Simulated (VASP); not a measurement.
# Cs2AgBiBr6: formation energy of a vacancy on the Ag site, part 2 of 9

Wanted: what a vacancy on the Ag site costs in Cs2AgBiBr6 and how the lattice relaxes round it. The start is a cell from a database of measured crystal structures.

VASP 6.6.1, plane waves and PAW; the level of theory is named at each step.

So far. Step 2 (Relaxing the host crystal): The run ended after 3 ionic steps, 0.117 eV below its first step, once forces and stress met EDIFFG = -0.03. The relaxed cell has a = 11.455 Å (conventional setting).

### 3. Relax the host again, on a new basis

Level of this step: PBE; plane waves and PAW (Bi, Cs_sv, Ag, Br) (VASP).

The volume changed by more than 5 %, so the plane waves of the start no longer fit; a second relaxation removes that error.

The input, INCAR:

```
SYSTEM = Cs2AgBiBr6
PREC = Normal
ENCUT = 350
EDIFF = 1E-05
NELM = 120
ISMEAR = 0
SIGMA = 0.05
LREAL = Auto
ALGO = Fast
GGA = PE
NBANDS = 48
LORBIT = 11
LWAVE = .FALSE.
LCHARG = .FALSE.
KPAR = 2
NCORE = 2
IBRION = 2
NSW = 30
ISIF = 3
EDIFFG = -0.03
POTIM = 0.4
```

The input, POSCAR:

```
Cs2AgBiBr6
1.0
    0.0000000000      5.7275585829      5.7275585829
    5.7275585829      0.0000000000      5.7275585829
    5.7275585829      5.7275585829      0.0000000000
Bi Cs Ag Br
1 2 1 6
Direct
    0.0000000000      0.0000000000      0.0000000000
    0.7500000000      0.7500000000      0.7500000000
    0.2500000000      0.2500000000      0.2500000000
    0.5000000000      0.5000000000      0.5000000000
    0.7482367508      0.7482367508      0.2517632492
    0.2517632492      0.2517632492      0.7482367508
    0.7482367508      0.2517632492      0.2517632492
    0.7482367508      0.2517632492      0.7482367508
    0.2517632492      0.7482367508      0.7482367508
    0.2517632492      0.7482367508      0.2517632492
```

The input, KPOINTS:

```
Automatic mesh
0
Gamma
3 3 3
0 0 0
```

The projector-augmented-wave data sets are Bi, Cs_sv, Ag and Br (PBE family, release 64).

The run is started by

```sh
> mpirun -np 4 vasp_std
```

What it wrote:

```text
[... set-up lines as in an earlier step ...]
 entering main loop
       N       E                     dE             d eps       ncg     rms          rms(c)
DAV:   1     0.446336828810E+03    0.44634E+03   -0.24647E+04   384   0.955E+02
DAV:   2     0.921749193124E+01   -0.43712E+03   -0.42560E+03   496   0.209E+02
DAV:   3    -0.304932043934E+02   -0.39711E+02   -0.39553E+02   456   0.710E+01
DAV:   4    -0.310714560184E+02   -0.57825E+00   -0.57723E+00   488   0.984E+00
DAV:   5    -0.310799826939E+02   -0.85267E-02   -0.85254E-02   480   0.110E+00    0.784E+00
RMM:   6    -0.296939540556E+02    0.13860E+01   -0.23775E+00   384   0.427E+00    0.526E+00
RMM:   7    -0.296053986458E+02    0.88555E-01   -0.13588E+00   384   0.282E+00    0.209E+00
RMM:   8    -0.296043836544E+02    0.10150E-02   -0.99090E-02   384   0.109E+00    0.118E+00
RMM:   9    -0.296101710784E+02   -0.57874E-02   -0.40169E-02   384   0.790E-01    0.253E-01
RMM:  10    -0.296096071569E+02    0.56392E-03   -0.96857E-03   388   0.296E-01    0.177E-01
RMM:  11    -0.296097928325E+02   -0.18568E-03   -0.18408E-03   408   0.131E-01    0.116E-01
RMM:  12    -0.296097942679E+02   -0.14354E-05   -0.49604E-04   384   0.797E-02    0.146E-02
RMM:  13    -0.296097978479E+02   -0.35800E-05   -0.88161E-05   325   0.308E-02
   1 F= -.29609798E+02 E0= -.29609798E+02  d E =-.296098E+02
 curvature:   0.00 expect dE= 0.000E+00 dE for cont linesearch  0.000E+00
 trial: gam= 0.00000 g(F)=  0.267E-03 g(S)=  0.234E-03 ort = 0.000E+00 (trialstep = 0.100E+01)
 search vector abs. value=  0.501E-03
 bond charge predicted
       N       E                     dE             d eps       ncg     rms          rms(c)
DAV:   1    -0.296114504108E+02   -0.16561E-02   -0.40645E-02   456   0.886E-01    0.212E-01
RMM:   2    -0.296103421109E+02    0.11083E-02   -0.35212E-03   384   0.250E-01    0.919E-02
RMM:   3    -0.296101871454E+02    0.15497E-03   -0.76681E-04   384   0.919E-02    0.430E-02
RMM:   4    -0.296101574983E+02    0.29647E-04   -0.13416E-04   384   0.410E-02    0.273E-02
RMM:   5    -0.296101541994E+02    0.32989E-05   -0.29496E-05   249   0.191E-02
   2 F= -.29610154E+02 E0= -.29610154E+02  d E =-.356351E-03
 trial-energy change:   -0.000356  1 .order   -0.000402   -0.000501   -0.000304
 step:   2.5478(harm=  2.5478)  dis= 0.00334  next Energy=   -29.610435 (dE=-0.638E-03)
 reached required accuracy - stopping structural energy minimisation
```

Run time: 14 s. Hardware: 4 MPI ranks of Intel Xeon 6975P-C (Granite Rapids), shared host; peak memory 0.74 GiB; 51 s of CPU time.

OUTCAR, selected parts (step 3):

```text
  LATTYP: Found a face centered cubic cell.
 ALAT       =    11.4551171658

The static configuration has the point symmetry O_h .

 Found      4 irreducible k-points:

   dimension x,y,z NGX =    40 NGY =   40 NGZ =   40
   dimension x,y,z NGXF=    80 NGYF=   80 NGZF=   80

   ENCUT  =  350.0 eV  25.72 Ry    5.07 a.u.  12.36 12.36 12.36*2*pi/ulx,y,z

   NELECT =      76.0000    total number of electrons

 E-fermi :   0.6245

 k-point     1 :       0.0000    0.0000    0.0000
  band No.  band energies     occupation
    ...
     34      -0.2810      2.00000
     35      -0.2810      2.00000
     36      -0.2810      2.00000
     37       0.1514      2.00000
     38       0.1514      2.00000
     39       3.0210      0.00000
     40       3.0210      0.00000
     41       3.0210      0.00000
     42       4.4192      0.00000
     43       5.5052      0.00000
    ...

 k-point     2 :       0.3333    0.0000    0.0000
  band No.  band energies     occupation
    ...
     34      -0.5952      2.00000
     35      -0.5952      2.00000
     36      -0.4303      2.00000
     37      -0.2704      2.00000
     38      -0.2704      2.00000
     39       2.2646      0.00000
     40       3.9275      0.00000
     41       3.9275      0.00000
     42       5.2950      0.00000
     43       5.9790      0.00000
    ...

  Total        0.0561145      0.0561145      0.0561145     -0.0000000      0.0000000      0.0000000
  in kB        0.2388541      0.2388541      0.2388541     -0.0000000      0.0000000      0.0000000
  external PRESSURE =       0.2388541 kB  Pullay stress =       0.0000000 kB

  energy-cutoff  :      350.00
  volume of cell :      376.40
      direct lattice vectors                 reciprocal lattice vectors
    -0.000000000  5.730699832  5.730699832    -0.087249379  0.087249379  0.087249379
     5.730699832 -0.000000000  5.730699832     0.087249379 -0.087249379  0.087249379
     5.730699832  5.730699832 -0.000000000     0.087249379  0.087249379 -0.087249379

 POSITION                                       TOTAL-FORCE (eV/Angst)
 -----------------------------------------------------------------------------------
      5.73070      5.73070     -0.00000        -0.000000     -0.000000      0.000000
      8.59605      8.59605      8.59605        -0.000000     -0.000000      0.000000
      2.86535      2.86535      2.86535        -0.000000     -0.000000      0.000000
      5.73070      5.73070      5.73070        -0.000000     -0.000000      0.000000
      5.73070      5.73070      8.57715        -0.000000     -0.000000      0.026943
      5.73070      5.73070      2.88425        -0.000000     -0.000000     -0.026943
      2.88425      5.73070      5.73070        -0.026943     -0.000000      0.000000
      5.73070      8.57715      5.73070        -0.000000      0.026943      0.000000
      8.57715      5.73070      5.73070         0.026943     -0.000000      0.000000
      5.73070      2.88425      5.73070        -0.000000     -0.026943      0.000000
 -----------------------------------------------------------------------------------
    total drift:                                0.000000      0.000000      0.000000

  FREE ENERGIE OF THE ION-ELECTRON SYSTEM (eV)
  ---------------------------------------------------
  free  energy   TOTEN  =       -29.6101541994 eV

  energy  without entropy=      -29.6101541994  energy(sigma->0) =      -29.61015420

 total charge
# of ion       s       p       d       tot
------------------------------------------
    1        1.843   1.335   0.166   3.344
    2        1.841   4.714   0.014   6.569
    3        1.841   4.714   0.014   6.569
    4        0.226   0.155   9.318   9.698
    5        1.611   3.233   0.010   4.855
    6        1.611   3.233   0.010   4.855
    7        1.611   3.233   0.010   4.855
    8        1.611   3.233   0.010   4.855
    9        1.611   3.233   0.010   4.855
   10        1.611   3.233   0.010   4.855
--------------------------------------------------
tot         15.418  30.318   9.574  55.311

[... 4 parts as in an earlier step ...]

[... 4 further parts left out ...]
```

CONTCAR:

```
Cs2AgBiBr6
   1.00000000000000
    -0.0000000000000000    5.7306998316771880    5.7306998316771880
     5.7306998316771880   -0.0000000000000000    5.7306998316771880
     5.7306998316771880    5.7306998316771880   -0.0000000000000000
  Bi              Cs              Ag              Br
     1     2     1     6
Direct
     0.0000000000000000    0.0000000000000000    1.0000000000000000
     0.7500000000000000    0.7500000000000000    0.7500000000000000
     0.2500000000000000    0.2500000000000000    0.2500000000000000
     0.5000000000000000    0.5000000000000000    0.5000000000000000
     0.7483510898450909    0.7483510898450909    0.2516489101549091
     0.2516489101549091    0.2516489101549091    0.7483510898450909
     0.7483510898450909    0.2516489101549091    0.2516489101549091
     0.7483510898450909    0.2516489101549091    0.7483510898450909
     0.2516489101549091    0.7483510898450909    0.7483510898450909
     0.2516489101549091    0.7483510898450909    0.2516489101549091
```

Little changed from the start: no atom moved by 0.005 Å and no cell edge by 0.1 %.

Numbers from this step:

```yaml
electronic_cycles: 18
free_energy_toten: -29.61 eV
fermi_energy: 0.6245 eV
gap_on_the_k_mesh: 1.893 eV
least_direct_gap_on_the_k_mesh: 2.473 eV
```

The run ended after 2 ionic steps, 0.000 eV below its first step, once forces and stress met EDIFFG = -0.03.

(Part 2 of 9 ends here.)

[Lines on the potential files, build, host, timing and source positions are cut from VASP's logs without a mark.]

[Logs are printed without paths, hosts, clocks, repeated set-up lines and the standing remarks that a program may print on its own settings, such as how far it seeks lower states.]

[Hosts, paths, dates, database ids (printed as entryN), source tags and the programs' standing remarks are cut or masked in the printed files.]

[In band tables of VASP the shares of atoms and orbitals are scaled to a sum of 1 inside the atoms' spheres.]

[Runs that stopped without an error message from VASP are left out.]
